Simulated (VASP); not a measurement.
# GaSb5 (P-6m2) in VASP: notebook, part 2 of 2

VASP 6.6.1. The steps go on from the part before.

## 3. Single point, PBE

This run uses another cell than the first one, of 26.30 Å³/atom.

Input file INCAR:

```
ALGO = Normal
EDIFF = 1E-7
ENCUT = 520
GGA = PE
ISIF = 2
ISMEAR = 0
LASPH = True
LCHARG = False
LREAL = False
LWAVE = False
NBANDS = 28
NELM = 100
PREC = Accurate
SIGMA = 0.1
```

Input file KPOINTS:

```
k-points
0
Gamma
  12 12 4
```

Input file POSCAR:

```
GaSb5
1.0
    3.3752149301      0.0000000000      0.0000000000
   -1.6876074651      2.9230218727      0.0000000000
    0.0000000000      0.0000000000     15.9933841441
Ga Sb
1 5
Direct
    0.0000000000      0.0000000000      0.0000000000
    0.6666666667      0.3333333333      0.8472185349
    0.0000000000      0.0000000000      0.6714979101
    0.6666666667      0.3333333333      0.5000000000
    0.0000000000      0.0000000000      0.3285020899
    0.6666666667      0.3333333333      0.1527814651
```

Potentials or basis: VASP PAW PBE potentials, release 64 (Ga_d, Sb).

The run is started by

```
$ cat potpaw_PBE.64/Ga_d/POTCAR potpaw_PBE.64/Sb/POTCAR > POTCAR
$ mpirun -np 1 vasp_std > vasp.out
```

OUTCAR:

```text
EDIFF = 1E-7
   ENCUT = 520
   GGA = PE
   ISIF = 2
   ISMEAR = 0
   LASPH = True
   LREAL = False
   NELM = 100
   PREC = Accurate

 ion  position               nearest neighbor table
   1  0.000  0.000  0.000-   2 3.13   6 3.13   2 3.13   6 3.13   2 3.13   6 3.13
   2  0.667  0.333  0.847-   1 3.13   1 3.13   1 3.13   3 3.42   3 3.42   3 3.42
   3  0.000  0.000  0.671-   4 3.36   4 3.36   4 3.36   2 3.42   2 3.42   2 3.42
   4  0.667  0.333  0.500-   3 3.36   5 3.36   3 3.36   5 3.36   3 3.36   5 3.36
   5  0.000  0.000  0.329-   4 3.36   4 3.36   4 3.36   6 3.42   6 3.42   6 3.42
   6  0.667  0.333  0.153-   1 3.13   1 3.13   1 3.13   5 3.42   5 3.42   5 3.42

  LATTYP: Found a hexagonal cell.
 ALAT       =     3.3752149301
 C/A-ratio  =     4.7384787266

  Lattice vectors:

 A1 = (   3.3752149301,   0.0000000000,   0.0000000000)
 A2 = (  -1.6876074651,   2.9230218727,   0.0000000000)
 A3 = (   0.0000000000,   0.0000000000,  15.9933841441)

Analysis of symmetry for initial positions (statically):
=====================================================================
[... 184 lines left out ...]
 cond. band min:       7.8377565647   @ k =   0.3333   0.0833   0.0000
 fundamental gap:      0.0242951136
 Fermi energy:         7.8152626690

 k-point     1 :       0.0000    0.0000    0.0000
  band No.  band energies     occupation
      1      -6.9764      2.00000
      2      -6.9591      2.00000
      3      -6.9591      2.00000
      4      -6.9138      2.00000
      5      -6.9138      2.00000
      6      -4.9046      2.00000
[... 733 lines left out ...]
     27      11.4114      0.00000
     28      12.0301      0.00000

 [... further k-points ...]

------------------------ aborting loop because EDIFF is reached ----------------------------------------

  FORCE on cell =-STRESS in cart. coord.  units (eV):
  Direction    XX          YY          ZZ          XY          YZ          ZX
  --------------------------------------------------------------------------------------
  -------------------------------------------------------------------------------------
  Total       -0.1222644     -0.1222644     -0.0899916      0.0000000      0.0000000     -0.0000000
  in kB       -1.2414718     -1.2414718     -0.9137742      0.0000000      0.0000000     -0.0000000
  external PRESSURE =      -1.1322392 kB  Pullay stress =       0.0000000 kB

 VOLUME and BASIS-vectors are now :
 -----------------------------------------------------------------------------
  energy-cutoff  :      520.00
  volume of cell :      157.79
      direct lattice vectors                 reciprocal lattice vectors
     3.375214930  0.000000000  0.000000000     0.296277428  0.171055853  0.000000000
    -1.687607465  2.923021873  0.000000000     0.000000000  0.342111706  0.000000000
     0.000000000  0.000000000 15.993384144     0.000000000  0.000000000  0.062525854

 POSITION                                       TOTAL-FORCE (eV/Angst)
 -----------------------------------------------------------------------------------
      0.00000      0.00000      0.00000         0.000000      0.000000      0.000000
      1.68761      0.97434     13.54989         0.000000      0.000000     -0.009434
      0.00000      0.00000     10.73952        -0.000000      0.000000     -0.003596
      1.68761      0.97434      7.99669        -0.000000     -0.000000      0.000000
      0.00000      0.00000      5.25386         0.000000     -0.000000      0.003596
      1.68761      0.97434      2.44349        -0.000000      0.000000      0.009434
 -----------------------------------------------------------------------------------
    total drift:                               -0.000000      0.000000      0.000000

  FREE ENERGIE OF THE ION-ELECTRON SYSTEM (eV)
  ---------------------------------------------------
  free  energy   TOTEN  =       -22.2001047484 eV

  energy  without entropy=      -22.1883268196  energy(sigma->0) =      -22.19421578
```

It took 4.4 min on 1 thread of Intel Xeon Platinum 8488C (Sapphire Rapids), shared host; peak memory 0.43 GiB.

What came out:

- Free energy: -22.2001 eV
- Pressure: -0.1 GPa
- Largest force: 0.009 eV/Å
- Band gap on the k mesh: zero (bands 19 and 20 overlap by 5.98 eV)

Forces in eV/Å, atoms in the order of the input:
```
Ga   0.000  0.000  0.000
Sb   0.000  0.000 -0.009
Sb   0.000  0.000 -0.004
Sb   0.000  0.000  0.000
Sb   0.000  0.000  0.004
Sb   0.000  0.000  0.009
```

Caveat: spin-orbit coupling is left out, which moves the levels of the heavy elements.

## 4. Relaxation of cell and atoms, PBE

This run uses another cell than the first one, of 26.45 Å³/atom.

Input file INCAR:

```
SYSTEM = GaSb5
PREC = Accurate
ENCUT = 600
EDIFF = 1E-7
ISMEAR = 0
SIGMA = 0.1
LREAL = .False.
LASPH = .True.
NELM = 100
ALGO = Normal
ISIF = 3
LWAVE = .False.
LCHARG = .False.
GGA = PE
IBRION = 2
NSW = 100
EDIFFG = -0.01
```

Input file KPOINTS:

```
regular mesh
0
Gamma
  12 12 4
  0 0 0
```

Input file POSCAR:

```
GaSb5
1.0
    3.3155672524      0.0000000000      0.0000000000
   -1.6577836262      2.8713654686      0.0000000000
    0.0000000000      0.0000000000     16.6696836286
Ga Sb
1 5
Direct
    0.0000000000      0.0000000000      0.0000000000
    0.6666666667      0.3333333333      0.8403181695
    0.0000000000      0.0000000000      0.6702019191
    0.6666666667      0.3333333333      0.5000000000
    0.0000000000      0.0000000000      0.3297980809
    0.6666666667      0.3333333333      0.1596818305
```

Potentials or basis: VASP PAW PBE potentials, release 64 (Ga_d, Sb).

The run is started by

```
$ cat potpaw_PBE.64/Ga_d/POTCAR potpaw_PBE.64/Sb/POTCAR > POTCAR
$ mpirun -np 1 vasp_std > vasp.out
```

OUTCAR:

```text
SYSTEM = GaSb5
   PREC = Accurate
   ENCUT = 600
   EDIFF = 1E-7
   ISMEAR = 0
   LREAL = .False.
   LASPH = .True.
   NELM = 100
   ISIF = 3
   GGA = PE
   IBRION = 2
   NSW = 100
   EDIFFG = -0.01

 ion  position               nearest neighbor table
   1  0.000  0.000  0.000-   2 3.28   6 3.28   2 3.28   6 3.28   2 3.28   6 3.28
   2  0.667  0.333  0.840-   1 3.28   1 3.28   1 3.28   3 3.42   3 3.42   3 3.42
   3  0.000  0.000  0.670-   2 3.42   2 3.42   2 3.42   4 3.42   4 3.42   4 3.42
   4  0.667  0.333  0.500-   3 3.42   5 3.42   3 3.42   5 3.42   3 3.42   5 3.42
   5  0.000  0.000  0.330-   6 3.42   6 3.42   6 3.42   4 3.42   4 3.42   4 3.42
   6  0.667  0.333  0.160-   1 3.28   1 3.28   1 3.28   5 3.42   5 3.42   5 3.42

  LATTYP: Found a hexagonal cell.
 ALAT       =     3.3155672524
 C/A-ratio  =     5.0277018560

  Lattice vectors:

 A1 = (   3.3155672524,   0.0000000000,   0.0000000000)
 A2 = (  -1.6577836262,   2.8713654686,   0.0000000000)
 A3 = (   0.0000000000,   0.0000000000,  16.6696836286)

Analysis of symmetry for initial positions (statically):
=====================================================================
 Subroutine PRICEL returns:
 Original cell was already a primitive cell.

 Routine SETGRP: Setting up the symmetry group for a
 hexagonal supercell.

 Subroutine GETGRP returns: Found 12 space group operations
 (whereof 12 operations were pure point group operations)
 out of a pool of 24 trial point group operations.

The static configuration has the point symmetry D_3h.

Analysis of symmetry for dynamics (positions and initial velocities):
=====================================================================
 Subroutine PRICEL returns:
 Original cell was already a primitive cell.

 Routine SETGRP: Setting up the symmetry group for a
 hexagonal supercell.

 Subroutine GETGRP returns: Found 12 space group operations
 (whereof 12 operations were pure point group operations)
 out of a pool of 24 trial point group operations.

The dynamic configuration has the point symmetry D_3h.

 Subroutine INISYM returns: Found 12 space group operations
 (whereof 12 operations are pure point group operations),
 and found     1 'primitive' translations

----------------------------------------------------------------------------------------

                                     Primitive cell

  volume of cell :     158.6988

  direct lattice vectors                    reciprocal lattice vectors
     3.315567252  0.000000000  0.000000000     0.301607515  0.174133180  0.000000000
    -1.657783626  2.871365469  0.000000000     0.000000000  0.348266360  0.000000000
     0.000000000  0.000000000 16.669683629     0.000000000  0.000000000  0.059989141

  length of vectors
     3.315567252  3.315567252 16.669683629     0.348266360  0.348266360  0.059989141

  position of ions in fractional coordinates (direct lattice)
     0.000000000  0.000000000  0.000000000
     0.666666667  0.333333333  0.840318170
     0.000000000  0.000000000  0.670201919
     0.666666667  0.333333333  0.500000000
     0.000000000  0.000000000  0.329798081
     0.666666667  0.333333333  0.159681830

  ion indices of the primitive-cell ions
   primitive index   ion index
[... 71 lines left out ...]
   ICHARG =      2    charge: 1-file 2-atom 10-const
   ISPIN  =      1    spin polarized calculation?
   LNONCOLLINEAR =      F non collinear calculations
   LSORBIT =      F    spin-orbit coupling
   LASPH  =      T    aspherical Exc in radial PAW
   ENCUT  =  600.0 eV  44.10 Ry    6.64 a.u.   6.62  6.62 33.29*2*pi/ulx,y,z
   NELM   =    100;   NELMIN=  2; NELMDL= -5     # of ELM steps
   EDIFF  = 0.1E-06   stopping-criterion for ELM
   LREAL  =      F    real-space projection
   EDIFFG = -.1E-01   stopping-criterion for IOM
   NSW    =    100    number of steps for IOM
   IBRION =      2    ionic relax: 0-MD 1-quasi-New 2-CG
   NFREE  =      1    steps in history (QN), initial steepest desc. (CG)
   ISIF   =      3    stress and relaxation
   ISYM   =      2    0-nonsym 1-usesym 2-fastsym
   POTIM  = 0.5000    time-step for ionic-motion
   TEBEG  =    0.0;   TEEND  =   0.0 temperature during run
   PSTRESS=    0.0 pullay stress
   NELECT =      38.0000    total number of electrons
   NUPDOWN=      -1.0000    fix difference up-down
   EMIN   =  10.00;   EMAX   =-10.00  energy-range for DOS
   EFERMI =   0.00;   METHOD = LEGACY
   ISMEAR =     0;   SIGMA  =   0.10  broadening in eV -4-tet -1-fermi 0-gaus
   EFERMI_NEDOS =   21; number of points for ismear=-14 and -15
   IALGO  =     38    algorithm
   IMIX   =      4    mixing-type and parameters
     AMIX     =   0.40;   BMIX     =  1.00
     AMIX_MAG =   1.60;   BMIX_MAG =  1.00
  volume/ion in A,a.u.               =      26.45       178.49
  Fermi-wavevector in a.u.,A,eV,Ry     =   1.016588  1.921072 14.060945  1.033450
  Thomas-Fermi vector in A             =   2.149940
   LORBIT       =      0    0 simple, 1 ext, 2 COOP (PROOUT), +10 PAW based schemes
   GGA     = PE    functional components
   LHFCALC =     F    Hartree Fock is set to
   AEXX    =    0.0000 exact exchange contribution
   IVDW    =     0    specifies the selected vdW correction
   LEPSILON=     F    determine dielectric tensor
   LRPA    =     F    only Hartree local field effects (RPA)
 conjugate gradient relaxation of ions
 non-spin polarized calculation
 Gauss-broadening in eV      SIGMA  =   0.10
  energy-cutoff  :      600.00
  volume of cell :      158.70
 maximum number of plane-waves:      5382
 NGX is ok and might be reduce to    28
   NGX = 13   NGY = 13   NGZ = 67

--------------------------------------- Ionic step        1  -------------------------------------------

 number of electron      38.0000007 magnetization

 Free energy of the ion-electron system (eV)
  ---------------------------------------------------
  ext. energy  EPLUGINS =         0.00000000
  ---------------------------------------------------
  free energy    TOTEN  =       -22.15953130 eV

  energy without entropy =      -22.13904304  energy(sigma->0) =      -22.14928717

------------------------ aborting loop because EDIFF is reached ----------------------------------------

  FORCE on cell =-STRESS in cart. coord.  units (eV):
  Direction    XX          YY          ZZ          XY          YZ          ZX
  --------------------------------------------------------------------------------------
  -------------------------------------------------------------------------------------
  Total        0.3383783      0.3383783     -0.1811584      0.0000000      0.0000000      0.0000000
  in kB        3.4161700      3.4161700     -1.8289225      0.0000000      0.0000000      0.0000000
  external PRESSURE =       1.6678058 kB  Pullay stress =       0.0000000 kB
[... 101 lines left out ...]
  FREE ENERGIE OF THE ION-ELECTRON SYSTEM (eV)
  ---------------------------------------------------
  free  energy   TOTEN  =       -22.1705837175 eV

  energy  without entropy=      -22.1506789591  energy(sigma->0) =      -22.16063134

[... ionic steps 4 to 23 ...]

--------------------------------------- Ionic step       24  -------------------------------------------

 number of electron      37.9999992 magnetization

------------------------ aborting loop because EDIFF is reached ----------------------------------------
[... 75 lines left out ...]
--------------------------------------- Ionic step       26  -------------------------------------------

 number of electron      37.9999992 magnetization

 Free energy of the ion-electron system (eV)
  ---------------------------------------------------
  ext. energy  EPLUGINS =         0.00000000
  ---------------------------------------------------
  free energy    TOTEN  =       -22.19833523 eV

  energy without entropy =      -22.18681641  energy(sigma->0) =      -22.19257582

 E-fermi :   7.8384     XC(G=0): -10.2063

 val. band max:        7.8321042877   @ k =   0.1667   0.0833   0.0000
 cond. band min:       7.8546687301   @ k =   0.3333   0.0833   0.0000
 fundamental gap:      0.0225644423
 Fermi energy:         7.8383645423

 k-point     1 :       0.0000    0.0000    0.0000
  band No.  band energies     occupation
      1      -6.9580      2.00000
      2      -6.9398      2.00000
      3      -6.9398      2.00000
      4      -6.8947      2.00000
      5      -6.8947      2.00000
      6      -4.9048      2.00000
[... 613 lines left out ...]
     22       9.2736      0.00000
     23       9.8177      0.00000

 [... further k-points ...]

------------------------ aborting loop because EDIFF is reached ----------------------------------------

  FORCE on cell =-STRESS in cart. coord.  units (eV):
  Direction    XX          YY          ZZ          XY          YZ          ZX
  --------------------------------------------------------------------------------------
  -------------------------------------------------------------------------------------
  Total       -0.0131023     -0.0131023     -0.0356707      0.0000000     -0.0000000      0.0000000
  in kB       -0.1332333     -0.1332333     -0.3627250      0.0000000     -0.0000000      0.0000000
  external PRESSURE =      -0.2097305 kB  Pullay stress =       0.0000000 kB
[... 21 lines left out ...]
  FREE ENERGIE OF THE ION-ELECTRON SYSTEM (eV)
  ---------------------------------------------------
  free  energy   TOTEN  =       -22.1983352278 eV

  energy  without entropy=      -22.1868164080  energy(sigma->0) =      -22.19257582

 reached required accuracy - stopping structural energy minimisation
```

Wall time 80 min (1 thread of Intel Xeon Platinum 8488C (Sapphire Rapids), shared host); peak memory 0.52 GiB.

What came out:

```yaml
Free_energy: -22.1983 eV
Relaxed_volume: 26.26 Å³/atom
Relaxed_cell: a = 3.373 Å, b = 3.373 Å, c = 15.995 Å, α = 90.00°, β = 90.00°, γ = 120.00°
Space_group_after_relaxing_to_0.1_Å: P-6m2 (No. 187)
Energy_gained_by_relaxing: 6.5 meV/atom
Ionic_steps: 26
Pressure_after_relaxing: 0.0 GPa
```

The path:
```csv
step,energy change (eV),largest force (eV/Å),pressure (GPa),volume (Å³)
1,0.0000,0.1955,0.17,158.70
2,-0.0054,0.1689,-0.10,159.33
3,-0.0111,0.0935,-0.85,161.22
4,-0.0132,0.0847,-0.81,161.03
5,-0.0186,0.0614,-0.68,160.44
6,-0.0273,0.0488,-0.42,159.27
7,-0.0210,0.1823,0.38,156.89
8,-0.0304,0.0875,-0.21,158.54
9,-0.0306,0.1032,-0.13,158.27
10,-0.0306,0.0995,-0.15,158.33
11,-0.0316,0.0970,-0.06,158.06
12,-0.0335,0.0884,0.20,157.26
13,-0.0323,0.0658,0.75,155.65
14,-0.0339,0.0824,0.37,156.74
15,-0.0346,0.0779,0.34,156.80
16,-0.0362,0.0638,0.26,156.95
17,-0.0374,0.0335,0.11,157.26
18,-0.0377,0.0303,0.04,157.44
19,-0.0380,0.0239,-0.09,157.81
20,-0.0382,0.0212,-0.04,157.69
21,-0.0382,0.0196,0.00,157.57
22,-0.0382,0.0171,0.09,157.34
23,-0.0383,0.0189,0.02,157.51
24,-0.0384,0.0170,0.02,157.51
25,-0.0386,0.0116,0.01,157.53
26,-0.0388,0.0010,-0.02,157.56
```

Final structure:
```
CELL_PARAMETERS angstrom
3.37262 0.00000 0.00000
-1.68631 2.92078 0.00000
0.00000 0.00000 15.99476
ATOMIC_POSITIONS crystal
Ga 0.00000 0.00000 0.00000
Sb 0.66667 0.33333 0.84679
Sb 0.00000 0.00000 0.67130
Sb 0.66667 0.33333 0.50000
Sb 0.00000 0.00000 0.32870
Sb 0.66667 0.33333 0.15321
```

Levels at points of the mesh, in eV from the Fermi level:
```csv
k point,band 15,band 16,band 17,band 18,band 19,band 20,band 21,band 22,band 23
"(0.00, 0.00, 0.00)",2.55,2.96,3.63,3.63,4.01,4.01,4.22,4.22,4.77
"(0.50, 0.00, 0.00)",-3.95,-3.06,-1.90,-1.65,0.15,0.49,0.95,1.01,1.04
"(0.00, 0.00, 0.50)",0.24,3.65,3.65,3.91,3.91,4.39,4.39,4.54,4.64
"(0.50, 0.00, 0.50)",-3.59,-3.53,-1.98,-0.80,-0.69,0.53,0.86,1.00,1.21
```

Caveat: the highest band isn't always empty, so the run may have too few bands; spin-orbit coupling is left out, which moves the levels of the heavy elements.

## 5. Overview

```tsv
task	cell	k mesh	cutoff (eV)	pressure (GPa)	relaxed volume (Å³/atom)	largest force (eV/Å)
relaxation of cell and atoms	relaxed from a = 3.645, b = 3.645, c = 18.419 Å, angles 90.0, 90.0, 120.0°, 6 atoms, atomic positions A	6 × 6 × 1	600	0.0	26.48	0.03
single point	a = 3.375, b = 3.375, c = 15.993 Å, angles 90.0, 90.0, 120.0°, 6 atoms, atomic positions B	12 × 12 × 4	520	-0.1	-	0.01
relaxation of cell and atoms	relaxed from a = 3.316, b = 3.316, c = 16.670 Å, angles 90.0, 90.0, 120.0°, 6 atoms, atomic positions C	12 × 12 × 4	600	0.0	26.26	-
```

Alike in all rows: level PBE; potentials or basis VASP PAW PBE potentials, release 64 (Ga_d, Sb); no spin polarisation; smearing gaussian 0.1 eV.

Caveats: spin-orbit coupling is left out, which moves the levels of the heavy elements; the highest band isn't always empty, so the run may have too few bands (at least some runs); the volume moved by over 15 % at a fixed basis, so the end points are rough (at least some runs).

Total energies depend on the potentials used, so only differences within one code and one set of settings carry meaning.

The gap in the log of VASP goes by the Fermi energy; the results here count the filled bands.

Follow-up:

The output of some of the VASP runs behind these results holds a warning:

```
Your highest band is occupied at some k-points! Unless you are
performing a calculation for an insulator or semiconductor, without
unoccupied bands, you have included TOO FEW BANDS!! Please increase
the parameter NBANDS in file INCAR to ensure that the highest band
is unoccupied at all k-points. It is always recommended to include
a few unoccupied bands to accelerate the convergence of
molecular-dynamics runs (even for insulators or semiconductors),
since the presence of unoccupied bands improves wavefunction
prediction and helps to suppress 'band-crossings'.
```

With so few bands the highest one wasn't always empty. A run without an empty band can't tell whether further states should be occupied, and if they should, its results are off.

The runs in the next table were repeated with the change shown and all else as before. The warning no longer appears. No other runs are compared here.

| run | change | quantity | first run | second run |
| --- | --- | --- | --- | --- |
| GaSb5, PBE, 6×6×1 mesh; its input isn't in this part, but step 5 uses its results | NBANDS default → 33 | relaxed volume per atom (Å³) | 26.48 | 26.41 |
| step 4: GaSb5, PBE, 12×12×4 mesh | NBANDS default → 33 | energy per atom, σ → 0 (eV) | -3.6988 | -3.6991 |

The values in the table hardly move, which could only be known by checking.

All runs used VASP 6.6.1, the later ones in a build with local bug fixes. The second runs took 7.2 min to 42 min each on one core of an Intel Xeon, on a shared host.
